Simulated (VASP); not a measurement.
# ZrO2 (Fm-3m) in VASP: G0W0 quasiparticle levels with PBE

Aim: the G0W0 quasiparticle levels of ZrO2 with PBE.

Program: VASP 6.6.1. These are calculated values, not measurements. Logs are shortened: lines on timing, memory, paths and dates and some standing lists are left out, and cuts for length are marked.

## Step 1: The cell of the first run

Symmetry: Fm-3m, No. 225, cubic system. Conventional cell: a = 5.089 Å, b = 5.089 Å, c = 5.089 Å, α = 90.00°, β = 90.00°, γ = 90.00°. Within 2.9 Å of Zr (site symmetry m-3m) lie 8 O at 2.20 Å. Within 2.9 Å of O (site symmetry -43m) lie 4 Zr at 2.20 Å and 6 O at 2.54 Å.

## Step 2: G0W0 quasiparticle levels, PBE

Contents of POSCAR:

```
ZrO2
1.0
    0.0000000000      2.5447135875      2.5447135875
    2.5447135875      0.0000000000      2.5447135875
    2.5447135875      2.5447135875      0.0000000000
Zr O
1 2
Direct
    0.0000000000      0.0000000000      0.0000000000
    0.2500000000      0.2500000000      0.2500000000
    0.7500000000      0.7500000000      0.7500000000
```

Contents of INCAR.step1:

```
  PREC = Accurate
  ENCUT = 500
  EDIFF = 1E-8
  ISMEAR = 0
  SIGMA = 0.01
  LREAL = F
  LASPH = T
  NELM = 60
  ALGO = Normal
  LWAVE = T
  LCHARG = F
  GGA = PE
```

Contents of INCAR.step2:

```
  PREC = Accurate
  ENCUT = 500
  EDIFF = 1E-8
  ISMEAR = 0
  SIGMA = 0.01
  LREAL = F
  LASPH = T
  NELM = 1
  ALGO = Exact
  LWAVE = T
  LCHARG = F
  GGA = PE
  NBANDS = 72
  LOPTICS = T
  ISTART = 1
```

Contents of INCAR.step3:

```
  PREC = Accurate
  ENCUT = 500
  EDIFF = 1E-8
  ISMEAR = 0
  SIGMA = 0.01
  LREAL = F
  LASPH = T
  ALGO = EVGW0
  LWAVE = F
  LCHARG = F
  GGA = PE
  NELMGW = 1
  NBANDS = 72
  ENCUTGW = 80.0
  NOMEGA = 48
  PRECFOCK = Fast
  ISTART = 1
  NBANDSGW = 20
```

Contents of KPOINTS:

```
regular mesh
0
Gamma
  4 4 4
```

Potentials or basis: VASP PAW PBE potentials, release 64 (Zr_sv_GW, O_GW).

The run is started by

```
> cat potpaw_PBE.64/Zr_sv_GW/POTCAR potpaw_PBE.64/O_GW/POTCAR > POTCAR
> cp INCAR.step1 INCAR
> mpirun -np 1 vasp_std > vasp.out
> cp INCAR.step2 INCAR
> mpirun -np 1 vasp_std > vasp.out
> cp INCAR.step3 INCAR
> mpirun -np 1 vasp_std > vasp.out
```

OUTCAR:

```text
PREC = Accurate
   ENCUT = 500
   EDIFF = 1E-8
   ISMEAR = 0
   LREAL = F
   LASPH = T
   GGA = PE
   NELMGW = 1
   ENCUTGW = 80.0
   PRECFOCK = Fast
   ISTART = 1

 ion  position               nearest neighbor table
   1  0.000  0.000  0.000-   3 2.20   3 2.20   3 2.20   2 2.20   3 2.20   2 2.20   2 2.20   2 2.20

   2  0.250  0.250  0.250-   1 2.20   1 2.20   1 2.20   1 2.20
   3  0.750  0.750  0.750-   1 2.20   1 2.20   1 2.20   1 2.20

  LATTYP: Found a face centered cubic cell.
 ALAT       =     5.0894271750

  Lattice vectors:

 A1 = (   0.0000000000,   2.5447135875,   2.5447135875)
 A2 = (   2.5447135875,   0.0000000000,   2.5447135875)
 A3 = (   2.5447135875,   2.5447135875,   0.0000000000)

Analysis of symmetry for initial positions (statically):
=====================================================================
 Subroutine PRICEL returns:
 Original cell was already a primitive cell.

 Routine SETGRP: Setting up the symmetry group for a
 face centered cubic supercell.

 Subroutine GETGRP returns: Found 48 space group operations
 (whereof 48 operations were pure point group operations)
 out of a pool of 48 trial point group operations.

The static configuration has the point symmetry O_h .

Analysis of symmetry for dynamics (positions and initial velocities):
=====================================================================
 Subroutine PRICEL returns:
 Original cell was already a primitive cell.

 Routine SETGRP: Setting up the symmetry group for a
 face centered cubic supercell.

 Subroutine GETGRP returns: Found 48 space group operations
 (whereof 48 operations were pure point group operations)
 out of a pool of 48 trial point group operations.

The dynamic configuration has the point symmetry O_h .

 Subroutine INISYM returns: Found 48 space group operations
 (whereof 48 operations are pure point group operations),
 and found     1 'primitive' translations

----------------------------------------------------------------------------------------

                                     Primitive cell

  volume of cell :      32.9569

  direct lattice vectors                    reciprocal lattice vectors
     0.000000000  2.544713587  2.544713587    -0.196485767  0.196485767  0.196485767
     2.544713587  0.000000000  2.544713587     0.196485767 -0.196485767  0.196485767
     2.544713587  2.544713587  0.000000000     0.196485767  0.196485767 -0.196485767

  length of vectors
     3.598768468  3.598768468  3.598768468     0.340323331  0.340323331  0.340323331

  position of ions in fractional coordinates (direct lattice)
     0.000000000  0.000000000  0.000000000
     0.250000000  0.250000000  0.250000000
     0.750000000  0.750000000  0.750000000

  ion indices of the primitive-cell ions
   primitive index   ion index
                 1           1
                 2           2
                 3           3

----------------------------------------------------------------------------------------

 KPOINTS: regular mesh

Automatic generation of k-mesh.
 Grid dimensions read from file:
 generate k-points for:    4    4    4

 Generating k-lattice:

  Cartesian coordinates                     Fractional coordinates (reciprocal lattice)
    -0.049121442  0.049121442  0.049121442     0.250000000  0.000000000  0.000000000
     0.049121442 -0.049121442  0.049121442     0.000000000  0.250000000  0.000000000
     0.049121442  0.049121442 -0.049121442     0.000000000  0.000000000  0.250000000

  Length of vectors
     0.085080833  0.085080833  0.085080833

  Shift w.r.t. Gamma in fractional coordinates (k-lattice)
     0.000000000  0.000000000  0.000000000

 Subroutine IBZKPT returns following result:
 ===========================================

 Found      8 irreducible k-points:

 Following reciprocal coordinates:
            Coordinates               Weight
  0.000000  0.000000  0.000000      1.000000
  0.250000  0.000000  0.000000      8.000000
  0.500000  0.000000  0.000000      4.000000
  0.250000  0.250000  0.000000      6.000000
  0.500000  0.250000  0.000000     24.000000
 -0.250000  0.250000  0.000000     12.000000
  0.500000  0.500000  0.000000      3.000000
 -0.250000  0.500000  0.250000      6.000000
   k-points           NKPTS =      8   k-points in BZ     NKDIM =     64   number of bands    NBANDS=     72
   number of dos      NEDOS =    301   number of ions     NIONS =      3
   total plane-waves  NPLWV =  21952
   dimension x,y,z NGX =    28 NGY =   28 NGZ =   28
   dimension x,y,z NGXF=    56 NGYF=   56 NGZF=   56
   ions per type =               1   2
   NGX,Y,Z   is equivalent  to a cutoff of  12.93, 12.93, 12.93 a.u.
   NGXF,Y,Z  is equivalent  to a cutoff of  25.87, 25.87, 25.87 a.u.
 SYSTEM =  unknown system
   PREC   = accura    normal or accurate (medium, high low for compatibility)
   ISTART =      1    job   : 0-new  1-cont  2-samecut
   ICHARG =      0    charge: 1-file 2-atom 10-const
   ISPIN  =      1    spin polarized calculation?
   LNONCOLLINEAR =      F non collinear calculations
   LSORBIT =      F    spin-orbit coupling
   LASPH  =      T    aspherical Exc in radial PAW
   ENCUT  =  500.0 eV  36.75 Ry    6.06 a.u.   6.56  6.56  6.56*2*pi/ulx,y,z
   NELM   =     60;   NELMIN=  2; NELMDL=  0     # of ELM steps
   EDIFF  = 0.1E-07   stopping-criterion for ELM
   LREAL  =      F    real-space projection
   EDIFFG = 0.1E-06   stopping-criterion for IOM
   NSW    =      0    number of steps for IOM
   IBRION =     -1    ionic relax: 0-MD 1-quasi-New 2-CG
   NFREE  =      0    steps in history (QN), initial steepest desc. (CG)
   ISIF   =      0    stress and relaxation
   ISYM   =      3    0-nonsym 1-usesym 2-fastsym
   POTIM  = 0.5000    time-step for ionic-motion
   TEBEG  =    0.0;   TEEND  =   0.0 temperature during run
   PSTRESS=    0.0 pullay stress
   NELECT =      24.0000    total number of electrons
   NUPDOWN=      -1.0000    fix difference up-down
   EMIN   =  10.00;   EMAX   =-10.00  energy-range for DOS
   EFERMI =   0.00;   METHOD = LEGACY
   ISMEAR =     0;   SIGMA  =   0.01  broadening in eV -4-tet -1-fermi 0-gaus
   EFERMI_NEDOS =   21; number of points for ismear=-14 and -15
   IALGO  =     38    algorithm
   IMIX   =      4    mixing-type and parameters
     AMIX     =   0.40;   BMIX     =  1.00
     AMIX_MAG =   1.60;   BMIX_MAG =  1.00
  volume/ion in A,a.u.               =      10.99        74.13
  Fermi-wavevector in a.u.,A,eV,Ry     =   1.472865  2.783312 29.515553  2.169332
  Thomas-Fermi vector in A             =   2.587828
   LORBIT       =      0    0 simple, 1 ext, 2 COOP (PROOUT), +10 PAW based schemes
   GGA     = PE    functional components
   LHFCALC =     T    Hartree Fock is set to
   PRECFOCK=fast      Normal, Fast or Accurate (Low or Medium for compatibility)
   ENCUT4O =  -1.0   cutoff for four orbital integrals eV
   NKREDX  =     1    reduce k-point grid by
   NKREDY  =     1    reduce k-point grid by
   NKREDZ  =     1    reduce k-point grid by
   AEXX    =    1.0000 exact exchange contribution
   HFSCREEN=    0.0000 screening length (either q_TF or 0.3 A-1)
   HFSCREENC=   0.0000 screening length for correlation (either q_TF or 0.3 A-1)
   ENCUTFOCK=  -1.0 apply spherical cutoff to Coloumb kernel
   IVDW    =     0    specifies the selected vdW correction
   LEPSILON=     F    determine dielectric tensor
   LRPA    =     F    only Hartree local field effects (RPA)
   LRPAFORCE           =     F    calculate RPA forces
   ENCUTGW             =  80.0    cutoff for response function in eV
   ENCUTGWSOFT         =  64.0    soft cutoff for Coulomb kernel in GW response function in eV
   ENCUTLF             =  -1.0    cutoff for local field effects
   NELMGW              =     1    number of iterations in solving QP/BSE equation
   NELMHF              =     1    number of iterations in the inner HF iteration
   NKREDLFX            =     1    NKREDLFY  =   1   NKREDLFZ  =   1
 non-spin polarized calculation
 Gauss-broadening in eV      SIGMA  =   0.01
  energy-cutoff  :      500.00
  volume of cell :       32.96
 maximum number of plane-waves:       869
 NGX is ok and might be reduce to    28
  NGX = 16; NGY = 16; NGZ = 16
   NGX = 13   NGY = 13   NGZ = 13
 maximum number of plane-waves:        59
 NGX is ok and might be reduce to    14

 QP shifts <psi_nk| G(iteration)W_0 |psi_nk>: iteration 1
 for sc-GW calculations column KS-energies equals QP-energies in previous step
 and V_xc(KS)=  KS-energies - (<T + V_ion + V_H > + <T+V_H+V_ion>^1  + <V_x>^1)

 k-point   1 :       0.0000    0.0000    0.0000
  band No.  KS-energies  QP-energies   sigma(KS)   V_xc(KS)     V^pw_x(r,r')   Z            occupation Imag(sigma)

      1     -40.9438     -42.4158     -22.8740     -20.6358     -34.2796       0.6577       2.0000       1.3607
      2     -18.7701     -20.0783     -21.2697     -19.5151     -27.6444       0.7456       2.0000       0.6207
      3     -18.7701     -20.0783     -21.2697     -19.5151     -27.6444       0.7456       2.0000       0.6207
      4     -18.7701     -20.0783     -21.2697     -19.5151     -27.6444       0.7456       2.0000       0.6207
      5     -11.0744     -12.6549     -21.1634     -18.8709     -30.5903       0.6894       2.0000       1.2793
      6      -8.5155     -10.2352     -23.0588     -20.6946     -32.0196       0.7274       2.0000       1.1027
[... 12 lines left out ...]
     19      21.5185      22.2239      -9.4917     -10.3486      -4.3320       0.8232       0.0000      -0.4228
     20      21.5185      22.2239      -9.4917     -10.3486      -4.3320       0.8232       0.0000      -0.4228

 k-point   2 :       0.2500    0.0000    0.0000
  band No.  KS-energies  QP-energies   sigma(KS)   V_xc(KS)     V^pw_x(r,r')   Z            occupation Imag(sigma)

      1     -40.9196     -42.3933     -22.8834     -20.6525     -34.2818       0.6605       2.0000       1.3543
      2     -19.1329     -20.4240     -21.0019     -19.2427     -27.7918       0.7339       2.0000       0.8075
      3     -18.8051     -20.1213     -21.2536     -19.4879     -27.6540       0.7454       2.0000       0.6385
      4     -18.8051     -20.1213     -21.2536     -19.4879     -27.6540       0.7454       2.0000       0.6385
      5     -10.3895     -12.0018     -21.6392     -19.3364     -30.7096       0.7001       2.0000       1.1967
      6      -8.9493     -10.6327     -22.6809     -20.3426     -31.6270       0.7199       2.0000       1.1192
[... 12 lines left out ...]
     19      20.4886      21.4088     -11.0216     -12.1530      -5.7587       0.8133       0.0000      -0.4403
     20      23.3493      24.1654      -9.9741     -10.9635      -4.5027       0.8248       0.0000      -0.5634

 k-point   3 :       0.5000    0.0000    0.0000
  band No.  KS-energies  QP-energies   sigma(KS)   V_xc(KS)     V^pw_x(r,r')   Z            occupation Imag(sigma)

      1     -40.8960     -42.3773     -22.8928     -20.6706     -34.2843       0.6666       2.0000       1.3484
      2     -19.4537     -20.7384     -20.7904     -19.0280     -27.9004       0.7289       2.0000       0.9608
      3     -18.8400     -20.1613     -21.2377     -19.4616     -27.6655       0.7439       2.0000       0.6571
      4     -18.8400     -20.1613     -21.2377     -19.4616     -27.6655       0.7439       2.0000       0.6571
      5     -10.1124     -11.7294     -21.8159     -19.5063     -31.0660       0.7001       2.0000       1.2243
      6      -8.8683     -10.5387     -22.7615     -20.4707     -31.2588       0.7292       2.0000       1.0388
[... 12 lines left out ...]
     19      21.1304      22.5090     -13.1462     -14.8603      -7.6987       0.8042       0.0000      -0.5130
     20      26.2051      27.5103     -11.4289     -13.0304      -5.6637       0.8150       0.0000      -0.6527
[... 73 lines left out ...]
 k-point   7 :       0.5000    0.5000    0.0000
  band No.  KS-energies  QP-energies   sigma(KS)   V_xc(KS)     V^pw_x(r,r')   Z            occupation Imag(sigma)

      1     -40.8808     -42.3748     -22.8974     -20.6831     -34.2853       0.6747       2.0000       1.3436
      2     -19.5089     -20.7607     -20.7479     -19.0310     -27.9745       0.7292       2.0000       0.9902
      3     -18.9444     -20.2752     -21.1747     -19.3702     -27.6785       0.7375       2.0000       0.7075
      4     -18.9444     -20.2752     -21.1747     -19.3702     -27.6785       0.7375       2.0000       0.7075
      5      -9.7266     -11.3522     -22.1133     -19.8024     -31.3062       0.7035       2.0000       1.1956
      6      -8.9530     -10.6099     -22.7150     -20.4440     -31.0895       0.7296       2.0000       1.0219
[... 12 lines left out ...]
     19      20.8031      21.5813     -10.6746     -11.6523      -4.9375       0.7960       0.0000      -0.7158
     20      23.3581      24.9590     -13.1559     -15.1330      -7.2955       0.8097       0.0000      -0.7324

 k-point   8 :      -0.2500    0.5000    0.2500
  band No.  KS-energies  QP-energies   sigma(KS)   V_xc(KS)     V^pw_x(r,r')   Z            occupation Imag(sigma)

      1     -40.8808     -42.3798     -22.8978     -20.6833     -34.2857       0.6769       2.0000       1.3440
      2     -19.2387     -20.5281     -20.9434     -19.1860     -27.8414       0.7337       2.0000       0.8575
      3     -19.2387     -20.5281     -20.9434     -19.1860     -27.8414       0.7337       2.0000       0.8575
      4     -18.9484     -20.2777     -21.1694     -19.3629     -27.6719       0.7359       2.0000       0.7068
      5      -9.3236     -10.9593     -22.4351     -20.1428     -31.1867       0.7136       2.0000       1.0997
      6      -9.3236     -10.9593     -22.4351     -20.1428     -31.1867       0.7136       2.0000       1.0997
[... 12 lines left out ...]
     19      23.0890      24.1629     -11.7728     -13.1069      -6.0490       0.8050       0.0000      -0.6493
     20      23.0890      24.1629     -11.7728     -13.1069      -6.0490       0.8050       0.0000      -0.6493
```

Run time: 1.7 min. Hardware: 1 thread of Intel Xeon 6975P-C, shared host; peak memory 0.3 GiB.

Results:

```yaml
Band_gap_on_the_k_mesh_mean-field_level: 3.36 eV, indirect (least direct gap 3.81 eV)
Quasiparticle_gap: 4.69 eV
Least_direct_quasiparticle_gap: 5.08 eV
```

Caveat: the k points lie up to 0.53 Å⁻¹ apart; screening cutoff and mesh are small and nothing is extrapolated, so the quasiparticle values aren't converged. A k mesh can miss the band edges.

Follow-up:

A setting needs another look in the VASP run above. The frequency grid, with NOMEGA = 48 and OMEGAMAX left to VASP, is too coarse. By default VASP stretches the grid to reach the deepest valence level, and Zr_sv_GW holds deep semicore states, so few points are left for the transitions near the gap.

The run was repeated with these lines in the INCAR, all else as before:

```
NOMEGA = 96
OMEGAMAX = 30
```

A third run, with NOMEGA = 192, tests whether that is enough.

|  | first run | second run | third run |
| --- | --- | --- | --- |
| quasiparticle gap (eV) | 4.69 | 4.62 | 4.61 |
| least direct quasiparticle gap (eV) | 5.08 | 5.02 | 4.99 |

The coarse grid made the gap 0.07 eV wider than the second run's. Refining further moves it by only 0.01 eV, so about 4.61 eV is the value to keep from these settings. The k mesh, the bands and the response cutoff are unchanged, so this says nothing about their convergence.

All runs used VASP 6.6.1, the later ones in a build with local bug fixes that don't change this comparison. The second took 93 s on one core of an Intel Xeon 6975P-C, on a shared host.
